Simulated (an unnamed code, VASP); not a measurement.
# Cross-check of Te2Pt between VASP and the unnamed code, part 2 of 2

Wanted: the spread between two codes on one cell, functional and k mesh. The cell is taken from a series of runs on this material, whose earlier steps may have relaxed, scaled, displaced or heated it; both programs get it as it stands.

VASP 6.6.1 and the unnamed code.

So far: Starting point; VASP: zone-centre phonons, LDA.

## (3) the unnamed code: zone-centre phonons, LDA

Level of this step: the unnamed code beside VASP: Kohn-Sham DFT, plane waves, LDA (unnamed code).

The unnamed code runs on its PAW soft_1 files.

The same cell, functional (in two slightly different forms) and mesh now go to the unnamed code, which takes its cutoff from its data sets.

Contents of input.yaml:

```yaml
crystal:
  lattice:
    - [3.9374991884, 0.0, 0.0]
    - [-1.9687495942, 3.3417748381, 0.0]
    - [0.0, 0.0, 30.424]
  atoms:
    - { symbol: Pt, position: [0.0, 0.0, 0.328687878] }
    - { symbol: Te, position: [0.3356777881, 0.6713555762, 0.3745583402] }
    - { symbol: Te, position: [0.6643222119, 0.3286444238, 0.2828174158] }
  periodic: [true, true, false]
kpoints:
  mp_grid: { grid: [9, 9, 1] }
hamiltonian:
  xc: lda
  pseudopotentials: { kind: paw, paw: { folder: soft_1 }, xc_functional: pbe }
scf:
  occupations: { method: fixed }
output:
  eigenvalues: true
phonons:
  method: dfpt
```

Started as:

```bash
$ dft run input.yaml --threads 4 --pin off --max-ram 16384MiB --backend cpu --events-out ev --progress --plain --runs-dir out
```

Numbers of over 12 decimals in the logs are rounded to 6 here.

What it wrote:

```text
Warning: crystal.symmetry: narrowed to the stabiliser of the run's FFT grids — unitary ops 4 → 2. A phonons.method: dfpt run fills in the rows of the dynamical matrix that it does not solve by its symmetry operations, which is exact only for operations that map its FFT grids onto themselves: filled in by any other, the frequencies could depend on the order in which like atoms are typed, or, by more than the grids' own error, on where the crystal sits among the grids' points. Excluded: 2 operations. The run can therefore solve more perturbations, solve them on more k-points, or both, and cost more. [rest of the remark cut]
Engine: dft, aarch64-unknown-linux-gnu
Pseudopotentials: kind: paw
Pseudopotential: Pt, paw, valence charge 18, recommended cutoff 420 eV (normal), soft_1/Pt.paw
Pseudopotential: Te, paw, valence charge 16, recommended cutoff 420 eV (normal), soft_1/Te.paw
Functional definition: SPW92
  exchange = slater_x
  correlation = pw_c
Crystal: 3 atoms, lattice volume = 400.326 Å³
Basis set: ecut = 420 eV, 7917 PW (Γ), exchange–correlation on 54×54×432 points (8 copies of the dense FFT grid, shifted against one another)
Bands: 30, of which v1, the nominal top of the filled ones, is band 25 counted from 1 (24 counted from 0)
Symmetry: 4 space group operations
k-points: 25 of 81 (irreducible under 2 space group operations, time reversal used)
Non-local potential: Pt, projectors of the file, l = 0: 3, l = 1: 2, l = 2: 2, l = 3: 1
Non-local potential: Te, projectors of the file, l = 0: 2, l = 1: 2, l = 2: 2, l = 3: 1
PAW form: soft (Blöchl's): semilocal exchange-correlation on the pseudo side does not see the compensation charge
PAW frozen core: Pt, regenerated for the run's functional, and the local potential with it (the file was generated under x = pbe(κ = 0.804, μ = 0.219515), c = pbe(β = 0.066725))
PAW frozen core: Te, regenerated for the run's functional, and the local potential with it (the file was generated under x = pbe(κ = 0.804, μ = 0.219515), c = pbe(β = 0.066725))
PAW one-centre angular grid: Pt, 590 points (default); XC on 64 Gauss nodes
PAW one-centre angular grid: Te, 590 points (default); XC on 64 Gauss nodes
Initial density: superposition of atomic densities (neutral atoms: chi_scale 0, normalization atom)
Initial wavefunctions: pseudopotential atomic-orbital guess
Functional: x = slater, c = lda
SCF iter   1: F=—  HF=-25902.237330 eV  |F-HF|=—  |Δ(HF+E_count)|=         —  Δρ=2.59e-2  dr2=2.45e0  ethr=3.10e-3  ⟨swp⟩=7.2  Hψ=3624  notcnv=0  defer=72
preconditioner: auto → Resta (q_TF=auto, 1.929 Å⁻¹)  ε∞=2.0  [insulator: Δε(μ)=0.899 eV  Ē_g=8.703 eV  n_scr=48 (ndim 8)  ℏωp=8.7 eV  f_vac=0.771  ε∞_Penn≈2.0  vacuum switching on, ρ_ref=5.5e-3 e/Å³]
SCF iter   2: F=—  HF=-25901.976083 eV  |F-HF|=—  |Δ(HF+E_count)|=   2.61e-1  Δρ=1.38e-2  dr2=1.65e0  ethr=3.10e-3  ⟨swp⟩=4.0  Hψ=1957  notcnv=0  defer=75
SCF iter   3: F=—  HF=-25901.680802 eV  |F-HF|=—  |Δ(HF+E_count)|=   2.95e-1  Δρ=6.78e-3  dr2=9.15e-2  ethr=3.10e-3  ⟨swp⟩=3.1  Hψ=1329  notcnv=0  defer=74
SCF iter   4: F=—  HF=-25901.654085 eV  |F-HF|=—  |Δ(HF+E_count)|=   2.67e-2  Δρ=1.21e-3  dr2=3.06e-3  ethr=1.83e-4  ⟨swp⟩=3.2  Hψ=1384  notcnv=0  defer=75
SCF iter   5: F=—  HF=-25901.653624 eV  |F-HF|=—  |Δ(HF+E_count)|=   4.61e-4  Δρ=2.42e-4  dr2=1.76e-4  ethr=6.12e-6  ⟨swp⟩=3.3  Hψ=1627  notcnv=0  defer=75
SCF iter   6: F=—  HF=-25901.653613 eV  |F-HF|=—  |Δ(HF+E_count)|=   1.14e-5  Δρ=5.43e-5  dr2=2.27e-5  ethr=3.51e-7  ⟨swp⟩=4.3  Hψ=1848  notcnv=0  defer=75
SCF iter   7: F=—  HF=-25901.653612 eV  |F-HF|=—  |Δ(HF+E_count)|=   5.64e-7  Δρ=8.49e-6  dr2=3.27e-7  ethr=4.55e-8  ⟨swp⟩=2.6  Hψ=1096  notcnv=0  defer=75
SCF iter   8: F=—  HF=-25901.653720 eV  |F-HF|=—  |Δ(HF+E_count)|=   1.08e-4  Δρ=2.36e-6  dr2=4.19e-8  ethr=6.53e-10  ⟨swp⟩=4.2  Hψ=1775  notcnv=0  defer=75
SCF iter   9: F=—  HF=-25901.653720 eV  |F-HF|=—  |Δ(HF+E_count)|=   3.57e-9  Δρ=5.30e-7  dr2=2.15e-9  ethr=8.37e-11  ⟨swp⟩=3.4  Hψ=1620  notcnv=0  defer=75
SCF iter  10: F=-25901.653720 eV  HF=-25901.653720 eV  |F-HF|=2.55e-10  |Δ(HF+E_count)|=   1.92e-9  Δρ=5.27e-8  dr2=1.45e-11  ethr=1.00e-12  ⟨swp⟩=29.8  Hψ=9064  notcnv=0
SCF 1 converged in 10 iterations: F = -25901.653720 eV  dr2 = 1.45e-11
  greatest PAW one-centre occupation: 1.000 electrons in one spin orbital (limit 2), on the Pt atom at site 0 (counted from 0), in its partial waves of l = 0
DFPT response loops at Γ: preconditioner auto → none (the input reference at scf.mixing.eps_inf says where Resta's filter doesn't serve); β = 0.50; Broyden in place of MSR1
SCF converged after 10 iterations
Free energy (F): -25901.653720 eV
Harris-Foulkes:  -25901.653720 eV  (|F-HF|=2.55e-10)
Internal energy: -25901.653720 eV  (E = F + TS)
E sigma→0 (E₀):  -25901.653720 eV
Fermi energy:    -4.717581 eV
--- Per-component energies (eV) ---
  E_band       = -1609.208202
  E_kinetic    = 946.889091
  E_local      = -111649.593331  (includes V_loc(G=0)·N_el)
  E_nonlocal   = 353.626342
  E_hartree    = 55169.936548
  E_xc         = -476.193444
  E_vxc        = -477.806092  (∫ρ·V_xc dr)
  E_paw        = -18245.257256  (= ΣΔE_a)
  E_vpaw       = -1122.198894  (= ΣTr[D̂ρ^β])
  E_aug_tail   = 0.001229  (compensation charges beyond the density's cutoff)
  E_ewald      = 47997.115909
  E_core_change = 1.821192  (= ΣΔE_core)
  E_smearing   = -0.000000  (= −TS)
  E_closure    = -0.000000  (closes the sum)
  Σ components = -25901.653720   (vs F -25901.653720, Δ=0.00e0)
--- Band table (eV; the first three rows and the last of 25) ---
  k-point 0: bands = [... 21 lower, -7.0118, -5.7869, -4.8910, -4.7176, -2.3386, -2.3260, -1.0274 (-1.0276°), -0.8329, ... 1 higher]
  k-point 1: bands = [... 21 lower, -7.2252, -5.5485, -5.2263, -5.0141, -3.2757, -2.5742, -0.6746 (-0.6751°), -0.4366, ... 1 higher]
  k-point 2: bands = [... 21 lower, -7.7018, -6.0001, -5.4936, -5.3482, -4.1707, -2.8134, -0.7442 (-0.7442°), -0.0787, ... 1 higher]
  k-point 24: bands = [... 21 lower, -8.0401, -7.0931, -6.8794, -5.7342, -4.2342, -3.2542, -0.1850, 0.2525, ... 1 higher]
  ° read free of the cell's end (the report's vacuum.weakly_bound_levels)
--- Phonons (Γ-DFPT): 9 representative perturbations + reference, on 25 of 81 k-points (Σ response iterations 40) ---
  ASR residual: 2.031e-4 → 0.000e0 eV/Å²; symmetrization residual: 4.413e-5 eV/Å²
  The last average, over the group as it would stand without the narrowing to the FFT grids, took up to 1.347e-5 eV/Å² of the zone centre's force constants
  ASR residual per site (eV/Å²): 2.03e-4 7.18e-5 7.26e-5
  Γ frequencies (cm⁻¹): 0.00 0.00 0.00 134.18 135.75 160.52 186.91 188.63 191.48
  non-analytic LO–TO correction: not included (Born effective charges unavailable; polar crystals: no LO–TO splitting at Γ)
```

Elapsed: 1.7 min, on 4 threads of Arm Neoverse V2, shared host; peak memory 1.3 GiB.

Reading the cycles: dr2 is the Hartree energy of the density residual (eV), the measure of convergence; HF is the Harris–Foulkes estimate of the energy, which meets the free energy F at convergence.

## (4) Comparison

Known differences besides the potentials themselves: the two LDA forms differ slightly; fixed occupations in the unnamed code, narrow Gaussian smearing in VASP; the unnamed code cuts the interaction across the vacuum, VASP repeats the sheet with a dipole correction (LDIPOL); the data sets hold 50 valence electrons in the unnamed code (on its PAW soft_1 files) and 22 in VASP; the cutoff is 420 eV in the unnamed code and 500 eV in VASP; VASP's log shows a relativistic correction to its local exchange, the unnamed code's none. Total energies have different zeros and are not compared.

The two programs side by side:

```csv
quantity,unnamed code,VASP,difference
optical mode 1 (cm⁻¹),134.2,134.5,-0.23 %
optical mode 2 (cm⁻¹),135.8,136.0,-0.17 %
optical mode 3 (cm⁻¹),160.5,161.3,-0.46 %
optical mode 4 (cm⁻¹),186.9,187.3,-0.20 %
optical mode 5 (cm⁻¹),188.6,188.9,-0.16 %
optical mode 6 (cm⁻¹),191.5,191.8,-0.16 %
```

Modes are paired by rising frequency, not by their patterns, so a pair may set unlike modes beside each other; they are those without the splitting of longitudinal modes. Where the cell holds vacuum, a pressure given here is an average over it and none of the material.

## (5) Results

```yaml
r_m_s_difference_of_the_optical_zone_centre_modes_each_program_s_sorted_by_frequency_zone_centre_phonons_lda: 0.41 cm⁻¹
```

What this shows: The r.m.s. difference of the optical zone-centre modes, each program's sorted by frequency is 0.41 cm⁻¹ (zone-centre phonons, LDA). The data sets hold unlike numbers of valence electrons (50 in the unnamed code and 22 in VASP), so part of the differences may come from the potentials. Such differences can come from data sets, numerical settings and the points named under the comparisons, not from the functional's error against experiment.

## A check: the dipole correction in a response run

The run discussed here is shown in an earlier part, not in this one.

The input of VASP's phonon run of Te2Pt at LDA combines linear response (IBRION = 8) with the dipole correction (LDIPOL). VASP doesn't warn of that, but in this version the combination can spoil the modes that move atoms along the normal.

The rerun leaves the dipole correction out. Changes to INCAR:

```diff
-LDIPOL = .TRUE.
-IDIPOL = 3
-DIPOL = 0.5 0.5 0.329
-LVHAR = .TRUE.
-KPAR = 2
+KPAR = 4
```

KPAR shares the k points among the ranks. The runs of the test:

| run | LDIPOL |
| --- | --- |
| first run | on |
| rerun | off |
| finite displacements | on |

The modes in cm⁻¹, with imaginary ones negative and each column sorted, so that a row need not be the same vibration throughout:

| no. | first run | rerun | finite displacements | unnamed code, unchanged |
| --- | --- | --- | --- | --- |
| 1 | -2.8 | 0.0 | 0.0 | 0.0 |
| 2 | 0.0 | 0.0 | 0.0 | 0.0 |
| 3 | 0.0 | 0.0 | 0.0 | 0.0 |
| 4 | 134.5 | 134.5 | 134.5 | 134.2 |
| 5 | 136.0 | 136.0 | 136.0 | 135.8 |
| 6 | 161.3 | 161.2 | 161.2 | 160.5 |
| 7 | 187.3 | 187.4 | 187.4 | 186.9 |
| 8 | 188.9 | 188.9 | 189.0 | 188.6 |
| 9 | 191.8 | 191.8 | 191.8 | 191.5 |

Finite displacements (IBRION = 6) are an independent check, and do work with the dipole correction. Row by row, the rerun and that check differ by at most 0.1 cm⁻¹. The first run was on 2 MPI ranks of Intel Xeon Platinum 8488C (Sapphire Rapids), shared host. The new runs used another build of VASP 6.6.1, on 4 MPI ranks of AMD EPYC (Zen 3) in a virtual machine, shared host.

Row by row, the first run and the rerun differ by at most 2.8 cm⁻¹. Row by row, the rerun and the unnamed code differ by at most 0.7 cm⁻¹. The other numbers above are still those of the first settings.

[Lines on the potential files, build, host, timing and source positions are cut from VASP's logs without a mark.]

[Logs are printed without paths, hosts, clocks, repeated set-up lines and the standing remarks that a program may print on its own settings, such as how far it seeks lower states.]

[Hosts, paths, dates, database ids (printed as entryN), source tags and the programs' standing remarks are cut or masked in the printed files.]

[VASP runs that did not converge can be left out without a line of their own.]
